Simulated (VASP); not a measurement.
# TePtSe in VASP: a series of runs, part 2 of 2

VASP 6.6.1.

## 4. Single point, r2SCAN

This run uses another cell than the first one.

Contents of POSCAR:

```
TePtSe
1.0
    3.8496045273      0.0000000000      0.0000000000
   -1.9248022637      3.3338553152      0.0000000000
    0.0000000000      0.0000000000     30.3759999976
Pt Se Te
1 1 1
Direct
    0.0000000000      0.0000000000      0.3633330409
    0.3333333333      0.6666666667      0.4062056315
    0.6666666667      0.3333333333      0.3168453151
```

Contents of INCAR.step1:

```
SYSTEM = TePtSe
  ALGO = Normal
  DIPOL = 0.5 0.5 0.362
  EDIFF = 1E-5
  ENCUT = 440
  GGA = PE
  GGA_COMPAT = .False.
  IDIPOL = 3
  ISMEAR = -1
  LASPH = .True.
  LCHARG = .False.
  LDIPOL = .True.
  LREAL = .False.
  LWAVE = .True.
  NBANDS = 18
  NELM = 120
  NELMDL = -8
  PREC = Accurate
  SIGMA = 0.02
```

Contents of INCAR.step2:

```
SYSTEM = TePtSe
  ALGO = Normal
  DIPOL = 0.5 0.5 0.362
  EDIFF = 1E-6
  ENCUT = 440
  GGA_COMPAT = .False.
  IDIPOL = 3
  ISIF = 2
  ISMEAR = -1
  ISTART = 1
  LASPH = .True.
  LCHARG = .False.
  LDIPOL = .True.
  LMIXTAU = .True.
  LREAL = .False.
  LWAVE = .False.
  METAGGA = R2SCAN
  NBANDS = 18
  NELM = 120
  PREC = Accurate
  SIGMA = 0.02
```

Contents of KPOINTS:

```
k-points
0
Gamma
  9 9 1
  0 0 0
```

Started as:

```sh
$ cat potpaw_PBE.64/Pt/POTCAR potpaw_PBE.64/Se/POTCAR potpaw_PBE.64/Te/POTCAR > POTCAR
$ cp INCAR.step1 INCAR
$ mpirun -np 1 vasp_std > vasp.out
$ cp INCAR.step2 INCAR
$ mpirun -np 1 vasp_std > vasp.out
```

It took 12 min on 1 thread of Intel Xeon 8259CL, shared host; peak memory 0.46 GiB.

It converged, with:

```yaml
Free_energy: -92.4092 eV
Largest_force: 0.009 eV/Å
Band_gap_on_the_k_mesh: 1.17 eV (least direct gap 1.47 eV)
```

Forces on the atoms (eV/Å):
```
Pt   0.000  0.000 -0.008
Se   0.000  0.000 -0.002
Te   0.000  0.000  0.009
```

Levels at points of the mesh, in eV from the valence-band top:
```
           k point  band 8  band 9  band 10  band 11  band 12  band 13  band 14  band 15
(0.00, 0.00, 0.00)   -1.79   -0.60     0.00     0.00     2.91     2.91     4.46     5.19
```

Caveat: the PAW data sets were made with another functional, which shifts forces and pressure a little; spin-orbit coupling is left out, which moves the levels of the heavy elements.

## 5. Relaxation of cell and atoms, r2SCAN

This run uses another cell than the first one.

Contents of POSCAR:

```
TePtSe
1.0
    3.7264000000      0.0000000000      0.0000000000
   -1.8632000000      3.2271570647      0.0000000000
    0.0000000000      0.0000000000     22.0000000000
Pt Se Te
1 1 1
Direct
    0.0000000000      0.0000000000      0.5000000000
    0.3333333333      0.6666666667      0.5747272727
    0.6666666667      0.3333333333      0.4252727273
```

Contents of INCAR.step1:

```
SYSTEM = TePtSe
ALGO = Normal ; DIPOL = 0.5 0.5 0.500
EDIFF = 1E-5 ; EDIFFG = -0.005
ENCUT = 550 ; GGA = PE
GGA_COMPAT = .FALSE. ; IBRION = 2
IDIPOL = 3 ; ISIF = 3
ISMEAR = -1 ; LASPH = .TRUE.
LCHARG = .FALSE. ; LDIPOL = .TRUE.
LREAL = .FALSE. ; LWAVE = .TRUE.
NELM = 120 ; NELMDL = -8
NELMIN = 4 ; NSW = 100
PREC = Accurate ; SIGMA = 0.02
```

Contents of INCAR.step2:

```
SYSTEM = TePtSe
ALGO = Normal ; DIPOL = 0.5 0.5 0.500
EDIFF = 1E-7 ; EDIFFG = -0.01
ENCUT = 550 ; GGA_COMPAT = .FALSE.
IBRION = 2 ; IDIPOL = 3
ISIF = 3 ; ISMEAR = -1
ISTART = 1 ; LASPH = .TRUE.
LCHARG = .FALSE. ; LDIPOL = .TRUE.
LMIXTAU = .TRUE. ; LREAL = .FALSE.
LWAVE = .FALSE. ; METAGGA = R2SCAN
NELM = 120 ; NELMIN = 4
NSW = 80 ; PREC = Accurate
SIGMA = 0.02
```

Contents of KPOINTS:

```
k-points
0
G
  9 9 1
  0 0 0
```

Started as:

```sh
$ cat potpaw_PBE.64/Pt/POTCAR potpaw_PBE.64/Se/POTCAR potpaw_PBE.64/Te/POTCAR > POTCAR
$ cp INCAR.step1 INCAR
$ mpirun -np 1 vasp_std > vasp.out
$ cp INCAR.step2 INCAR
$ mpirun -np 1 vasp_std > vasp.out
```

Wall time 1.7 h (1 thread of Intel Xeon 8259CL, shared host); peak memory 0.51 GiB.

The run converged. Its results:

| Quantity | Value |
| --- | --- |
| Free energy | -92.4099 eV |
| Relaxed cell | a = 3.850 Å, b = 3.850 Å, c = 19.452 Å, α = 90.00°, β = 90.00°, γ = 120.00° |
| Space group after relaxing (to 0.1 Å) | P3m1 (No. 156) |
| Energy gained by relaxing | 202.7 meV/atom |
| Ionic steps | 13 |
| Largest force after relaxing | 0.006 eV/Å |
| Band gap on the k mesh | 1.17 eV (least direct gap 1.47 eV) |

Forces on the atoms (eV/Å):
```
Pt   0.000  0.000  0.006
Se   0.000  0.000 -0.002
Te   0.000  0.000 -0.004
```

The path:
```
step  energy change (eV)  largest force (eV/Å)  pressure (GPa)  volume (Å³)
   1              0.0000                2.3983           -2.04       264.56
   2             -0.1703                1.9060            4.93       223.26
   3             -0.4053                0.7038            1.15       239.76
   4             -0.5951                0.3411            0.01       248.79
   5             -0.5980                0.4497           -0.13       250.02
   6             -0.6072                0.1240            0.14       248.71
   7             -0.6072                0.1209            0.13       248.79
   8             -0.6073                0.0638           -0.15       250.84
   9             -0.6080                0.0314           -0.01       249.83
  10             -0.6080                0.0294           -0.02       249.86
  11             -0.6080                0.0162            0.01       249.68
  12             -0.6080                0.0163            0.01       249.68
  13             -0.6081                0.0064           -0.01       249.73
```

Final structure:
```cif
data_structure
_symmetry_space_group_name_H-M 'P 1'
_symmetry_Int_Tables_number 1
_cell_length_a 3.8502
_cell_length_b 3.8502
_cell_length_c 19.4522
_cell_angle_alpha 90.000
_cell_angle_beta 90.000
_cell_angle_gamma 120.000
_cell_volume 249.73
loop_
_atom_site_label
_atom_site_type_symbol
_atom_site_fract_x
_atom_site_fract_y
_atom_site_fract_z
_atom_site_occupancy
Pt1 Pt 0.00000 0.00000 0.50185 1
Se1 Se 0.33333 0.66667 0.56880 1
Te1 Te 0.66667 0.33333 0.42935 1
```

Levels at points of the mesh, in eV from the valence-band top:
| k point | band 8 | band 9 | band 10 | band 11 | band 12 | band 13 | band 14 | band 15 |
| --- | --- | --- | --- | --- | --- | --- | --- | --- |
| (0.00, 0.00, 0.00) | -1.79 | -0.60 | 0.00 | 0.00 | 2.91 | 2.91 | 4.46 | 5.38 |

Caveat: the relaxation moved the vacuum too, so the length across it says nothing of the material; the PAW data sets were made with another functional, which shifts forces and pressure a little; spin-orbit coupling is left out, which moves the levels of the heavy elements.

## 6. Overview

| task | cell | cutoff (eV) | gap on the mesh (eV) | largest force (eV/Å) |
| --- | --- | --- | --- | --- |
| single point | a = 3.965, b = 3.965, c = 18.714 Å, angles 90.0, 90.0, 120.0°, 3 atoms, atomic positions A | 440 | 1.20 | 0.70 |
| single point | a = 3.850, b = 3.850, c = 30.376 Å, angles 90.0, 90.0, 120.0°, 3 atoms, atomic positions B | 440 | 1.17 | 0.01 |
| relaxation of cell and atoms | relaxed from a = 3.726, b = 3.726, c = 22.000 Å, angles 90.0, 90.0, 120.0°, 3 atoms, atomic positions C | 550 | 1.17 | 0.01 |

Alike in all rows: level r2SCAN; potentials or basis VASP PAW PBE potentials, release 64 (Pt, Se, Te); no spin polarisation; k mesh 9 × 9 × 1; smearing fermi-dirac 0.02 eV.

Caveats: the PAW data sets were made with another functional, which shifts forces and pressure a little; spin-orbit coupling is left out, which moves the levels of the heavy elements; the relaxation moved the vacuum too, so the length across it says nothing of the material (at least some runs).

Total energies depend on the potentials used, so only differences within one code and one set of settings carry meaning.

A second look at the settings:

There is a fault in the input of one of the VASP runs behind these results (TePtSe, r2SCAN, 9×9×1 mesh). ISIF = 3 relaxes the whole cell, including the vector across the vacuum. That length has no physical value to relax to, so the relaxed volume means nothing, and if the vacuum shrinks the periodic images begin to interact. Only the in-plane vectors should relax.

So the calculation was run again with this line in the INCAR, all else as before:

```
LATTICE_CONSTRAINTS = .TRUE. .TRUE. .FALSE.
```

|  | first run | second run |
| --- | --- | --- |
| length of the vector across the vacuum (Å) | 19.452 | 22.000 |
| relaxed length of the first cell vector (Å) | 3.850 | 3.849 |
| relaxed length of the second cell vector (Å) | 3.850 | 3.849 |
| gap on the k mesh (eV) | 1.17 | 1.17 |

The first run's third vector and volume are artefacts of the relaxation. The in-plane vectors agree to 0.002 Å, so those stand.

Both runs used VASP 6.6.1, the later one in a build with local bug fixes that don't change this comparison. The second took 152 min on one core of an Intel Xeon Platinum 8375C, on a shared host.
